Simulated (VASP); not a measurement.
# TaC (Fm-3m) in VASP: elastic constants with PBE

Aim: the elastic constants of TaC with PBE.

Everything below comes from runs of VASP 6.6.1. Logs are shortened: lines on timing, memory, paths and dates and some standing lists are left out, and cuts for length are marked.

## Step 1: The cell of the first run

Symmetry: Fm-3m, No. 225, cubic system. The conventional cell has a = 4.476 Å, b = 4.476 Å, c = 4.476 Å, α = 90.00°, β = 90.00°, γ = 90.00°. Within 3.0 Å of Ta (site symmetry m-3m) lie 6 C at 2.24 Å. C (site symmetry m-3m) has 6 Ta at 2.24 Å within 3.0 Å.

## Step 2: Elastic constants, PBE

Input file INCAR:

```
SYSTEM = TaC
  PREC = Accurate
  ENCUT = 600
  EDIFF = 1E-8
  ISMEAR = -1
  SIGMA = 0.15
  LREAL = .False.
  LASPH = .True.
  NELM = 120
  ALGO = Normal
  ISIF = 3
  LWAVE = .False.
  LCHARG = .True.
  GGA = PE
  IBRION = 6
  NFREE = 2
  POTIM = 0.015
  NSW = 1
  GGA_COMPAT = .False.
```

Input file KPOINTS:

```
Automatic mesh
0
Gamma
  22 22 22
  0 0 0
```

Input file POSCAR:

```
TaC
1.0
    0.0000000000      2.2381997073      2.2381997073
    2.2381997073      0.0000000000      2.2381997073
    2.2381997073      2.2381997073      0.0000000000
Ta C
1 1
Direct
    0.5000000000      0.5000000000      0.5000000000
    0.0000000000      0.0000000000      0.0000000000
```

Potentials or basis: VASP PAW PBE potentials, release 64 (Ta_pv, C).

On the command line:

```
> cat potpaw_PBE.64/Ta_pv/POTCAR potpaw_PBE.64/C/POTCAR > POTCAR
> mpirun -np 1 vasp_std > vasp.out
```

OUTCAR:

```text
SYSTEM = TaC
   PREC = Accurate
   ENCUT = 600
   EDIFF = 1E-8
   ISMEAR = -1
   LREAL = .False.
   LASPH = .True.
   NELM = 120
   ISIF = 3
   GGA = PE
   IBRION = 6
   NFREE = 2
   POTIM = 0.015
   NSW = 1

 ion  position               nearest neighbor table
   1  0.500  0.500  0.500-   2 2.24   2 2.24   2 2.24   2 2.24   2 2.24   2 2.24
   2  0.000  0.000  0.000-   1 2.24   1 2.24   1 2.24   1 2.24   1 2.24   1 2.24

  LATTYP: Found a face centered cubic cell.
 ALAT       =     4.4763994146

  Lattice vectors:

 A1 = (   0.0000000000,   2.2381997073,   2.2381997073)
 A2 = (   2.2381997073,   0.0000000000,   2.2381997073)
 A3 = (   2.2381997073,   2.2381997073,   0.0000000000)

Analysis of symmetry for initial positions (statically):
=====================================================================
 Subroutine PRICEL returns:
 Original cell was already a primitive cell.

 Routine SETGRP: Setting up the symmetry group for a
 face centered cubic supercell.

 Subroutine GETGRP returns: Found 48 space group operations
 (whereof 48 operations were pure point group operations)
 out of a pool of 48 trial point group operations.

The static configuration has the point symmetry O_h .

Analysis of symmetry for dynamics (positions and initial velocities):
=====================================================================
 Subroutine PRICEL returns:
 Original cell was already a primitive cell.

 Routine SETGRP: Setting up the symmetry group for a
 face centered cubic supercell.

 Subroutine GETGRP returns: Found 48 space group operations
 (whereof 48 operations were pure point group operations)
 out of a pool of 48 trial point group operations.

The dynamic configuration has the point symmetry O_h .

 Subroutine INISYM returns: Found 48 space group operations
 (whereof 48 operations are pure point group operations),
 and found     1 'primitive' translations

----------------------------------------------------------------------------------------

                                     Primitive cell

  volume of cell :      22.4247

  direct lattice vectors                    reciprocal lattice vectors
     0.000000000  2.238199707  2.238199707    -0.223393828  0.223393828  0.223393828
     2.238199707  0.000000000  2.238199707     0.223393828 -0.223393828  0.223393828
     2.238199707  2.238199707  0.000000000     0.223393828  0.223393828 -0.223393828

  length of vectors
     3.165292381  3.165292381  3.165292381     0.386929460  0.386929460  0.386929460

  position of ions in fractional coordinates (direct lattice)
     0.500000000  0.500000000  0.500000000
     0.000000000  0.000000000  0.000000000

  ion indices of the primitive-cell ions
   primitive index   ion index
                 1           1
                 2           2

----------------------------------------------------------------------------------------

 KPOINTS: Automatic mesh

Automatic generation of k-mesh.
 Grid dimensions read from file:
 generate k-points for:   22   22   22

 Generating k-lattice:

  Cartesian coordinates                     Fractional coordinates (reciprocal lattice)
    -0.010154265  0.010154265  0.010154265     0.045454545  0.000000000  0.000000000
     0.010154265 -0.010154265  0.010154265     0.000000000  0.045454545  0.000000000
     0.010154265  0.010154265 -0.010154265     0.000000000  0.000000000  0.045454545
[... 111 lines left out ...]
  Direction    XX          YY          ZZ          XY          YZ          ZX
  --------------------------------------------------------------------------------------
  -------------------------------------------------------------------------------------
  Total        0.0807047      0.0807047      0.0807047      0.0000000      0.0000000      0.0000000
  in kB        5.7661123      5.7661123      5.7661123      0.0000000      0.0000000      0.0000000
  external PRESSURE =       5.7661123 kB  Pullay stress =       0.0000000 kB
[... 89 lines left out ...]
  FREE ENERGIE OF THE ION-ELECTRON SYSTEM (eV)
  ---------------------------------------------------
  free  energy   TOTEN  =       -22.2138049706 eV

  energy  without entropy=      -22.1674217822  energy(sigma->0) =      -22.19061338

[... ionic steps 4 to 14 ...]

--------------------------------------- Ionic step       15  -------------------------------------------

 number of electron      15.0000001 magnetization

------------------------ aborting loop because EDIFF is reached ----------------------------------------
[... 67 lines left out ...]
--------------------------------------- Ionic step       17  -------------------------------------------

 number of electron      15.0000000 magnetization

 Free energy of the ion-electron system (eV)
  ---------------------------------------------------
  ext. energy  EPLUGINS =         0.00000000
  ---------------------------------------------------
  free energy    TOTEN  =       -22.22571333 eV

  energy without entropy =      -22.17859300  energy(sigma->0) =      -22.20215317

 E-fermi :   8.2524     XC(G=0): -13.1275

 val. band max:        8.2238066887   @ k =   0.1818   0.0909   0.4091
 cond. band min:       8.2527981250   @ k =   0.5000   0.2273   0.0455
 fundamental gap:      0.0289914363
 Fermi energy:         8.2523986716

 k-point     1 :       0.0000    0.0000    0.0000
  band No.  band energies     occupation
      1     -26.8565      2.00000
      2     -26.8563      2.00000
      3     -26.8563      2.00000
      4      -6.4677      2.00000
      5       6.9327      1.99970
      6       6.9327      1.99970
      7       6.9458      1.99967
      8       7.7604      1.92745
      9       7.7926      1.91087
     10       7.7926      1.91087
     11       8.8919      0.02776
[... 309 lines left out ...]
 k-point    24 :      -0.4545    0.0455    0.0000
  band No.  band energies     occupation
      1     -27.5209      2.00000
      2     -26.9391      2.00000
      3     -26.9283      2.00000
      4      -2.2734      2.00000
      5      -0.2128      2.00000
      6       2.8775      2.00000
      7       2.9157      2.00000
      8      10.7763      0.00000
      9      10.8064      0.00000
     10      11.6974      0.00000
     11      14.0011      0.00000

 [... further k-points ...]

------------------------ aborting loop because EDIFF is reached ----------------------------------------

  FORCE on cell =-STRESS in cart. coord.  units (eV):
  Direction    XX          YY          ZZ          XY          YZ          ZX
  --------------------------------------------------------------------------------------
  -------------------------------------------------------------------------------------
  Total        0.0947012      0.0800389      0.0800389      0.0000000      0.0000000      0.0000000
  in kB        6.7661161      5.7185415      5.7185415      0.0000000      0.0000000      0.0000000
  external PRESSURE =       6.0677330 kB  Pullay stress =       0.0000000 kB
[... 17 lines left out ...]
  FREE ENERGIE OF THE ION-ELECTRON SYSTEM (eV)
  ---------------------------------------------------
  free  energy   TOTEN  =       -22.2257133318 eV

  energy  without entropy=      -22.1785929991  energy(sigma->0) =      -22.20215317

 INTERNAL STRAIN TENSORS FROM STRAINED CELLS
 ============================================

 INTERNAL STRAIN TENSOR FOR ION    1 for displacements in x,y,z  (eV/Angst):
          X           Y           Z          XY          YZ          ZX
  --------------------------------------------------------------------------------
  x    -0.00000     0.00000     0.00000    -0.00000    -0.00000     0.00000
  y    -0.00000     0.00000    -0.00000     0.00000    -0.00000    -0.00000
  z     0.00000    -0.00000     0.00000    -0.00000    -0.00000     0.00000

 INTERNAL STRAIN TENSORS FROM DISPLACED ATOMS
 ============================================

 INTERNAL STRAIN TENSOR FOR ION    1 for displacements in x,y,z  (eV/Angst):
          X           Y           Z          XY          YZ          ZX
  --------------------------------------------------------------------------------
  x     0.00000     0.00000     0.00000     0.00000     0.00000     0.00000
  y     0.00000     0.00000     0.00000     0.00000     0.00000     0.00000
  z     0.00000     0.00000     0.00000     0.00000     0.00000     0.00000

 INTERNAL STRAIN TENSOR FOR ION    2 for displacements in x,y,z  (eV/Angst):
          X           Y           Z          XY          YZ          ZX
  --------------------------------------------------------------------------------
  x     0.00000     0.00000     0.00000     0.00000     0.00000     0.00000
  y     0.00000     0.00000     0.00000     0.00000     0.00000     0.00000
  z     0.00000     0.00000     0.00000     0.00000     0.00000     0.00000

 Eigenvectors and eigenvalues of the dynamical matrix
 ----------------------------------------------------

   1 f  =   16.117895 THz   101.271721 2PiTHz  537.635104 cm-1    66.658227 meV
             X         Y         Z           dx          dy          dz
      2.238200  2.238200  2.238200     0.249516    0.000000    0.000000
      0.000000  0.000000  0.000000    -0.968371   -0.000000    0.000000
[... 21 lines left out ...]
   6 f/i=    0.000390 THz     0.002449 2PiTHz    0.012999 cm-1     0.001612 meV
             X         Y         Z           dx          dy          dz
      2.238200  2.238200  2.238200    -0.034593    0.900380   -0.354770
      0.000000  0.000000  0.000000    -0.008913    0.231997   -0.091412

--------------------------------------------------------------------------------------------------------

 ELASTIC MODULI CONTR FROM IONIC RELAXATION (kBar)
 Direction    XX          YY          ZZ          XY          YZ          ZX
 --------------------------------------------------------------------------------
 XX           0.0000      0.0000      0.0000      0.0000      0.0000      0.0000
 YY           0.0000      0.0000      0.0000      0.0000      0.0000      0.0000
 ZZ           0.0000      0.0000      0.0000      0.0000      0.0000      0.0000
 XY           0.0000      0.0000      0.0000      0.0000      0.0000      0.0000
 YZ           0.0000      0.0000      0.0000      0.0000      0.0000      0.0000
 ZX           0.0000      0.0000      0.0000      0.0000      0.0000      0.0000
 --------------------------------------------------------------------------------

 TOTAL ELASTIC MODULI (kBar)
 Direction    XX          YY          ZZ          XY          YZ          ZX
 --------------------------------------------------------------------------------
 XX        7253.8479   1261.6969   1261.6969     -0.0000      0.0000      0.0000
 YY        1261.6969   7253.8479   1261.6969      0.0000     -0.0000     -0.0000
 ZZ        1261.6969   1261.6969   7253.8479      0.0000      0.0000      0.0000
 XY          -0.0000      0.0000      0.0000   1773.5010      0.0000      0.0000
 YZ           0.0000     -0.0000      0.0000      0.0000   1773.5010      0.0000
 ZX           0.0000     -0.0000      0.0000      0.0000      0.0000   1773.5010
 --------------------------------------------------------------------------------
```

It took 70 min on 1 thread of Intel Xeon Platinum 8488C (Sapphire Rapids), shared host; peak memory 1.5 GiB.

Results:

| Item | Value |
| --- | --- |
| Elastic constants C11, C12, C44 | 725, 126, 177 GPa |
| Voigt bulk modulus | 326 GPa |
| Highest phonon frequency at Γ | 538 cm⁻¹ |

Phonon frequencies in cm⁻¹ (negative: imaginary):
| q point | frequencies |
| --- | --- |
| (0.000, 0.000, 0.000) | 0 0 0 538 538 538 |

Elastic tensor in Voigt notation (GPa, in the Cartesian axes of the cell as first typed):
```
725 126 126   0   0   0
126 725 126   0   0   0
126 126 725   0   0   0
  0   0   0 177   0   0
  0   0   0   0 177   0
  0   0   0   0   0 177
```

Clamped-ion elastic tensor (GPa):
```
725 126 126   0   0   0
126 725 126   0   0   0
126 126 725   0   0   0
  0   0   0 177   0   0
  0   0   0   0 177   0
  0   0   0   0   0 177
```

Caveat: spin-orbit coupling is left out, which moves the levels of the heavy elements.

A second look at the settings:

There is a warning in the output of the VASP run above:

```
Your highest band is occupied at some k-points! Unless you are
performing a calculation for an insulator or semiconductor, without
unoccupied bands, you have included TOO FEW BANDS!! Please increase
the parameter NBANDS in file INCAR to ensure that the highest band
is unoccupied at all k-points. It is always recommended to include
a few unoccupied bands to accelerate the convergence of
molecular-dynamics runs (even for insulators or semiconductors),
since the presence of unoccupied bands improves wavefunction
prediction and helps to suppress 'band-crossings'.
```

With 11 bands the highest one wasn't always empty. A run without an empty band can't tell whether further states should be occupied, and if they should, its results are off.

So the calculation was run again with this line in the INCAR, and nothing else changed:

```
NBANDS = 17
```

The warning no longer appears.

|  | first run | second run |
| --- | --- | --- |
| lowest mode of the calculated cell (cm⁻¹) | 0 | 0 |
| highest mode of the calculated cell (cm⁻¹) | 538 | 538 |

Here the values hardly move, which could only be known by checking.

Both runs used VASP 6.6.1, the later one in a build with local bug fixes. The second took 38 min on one core of an Intel Xeon 6975P-C, on a shared host.
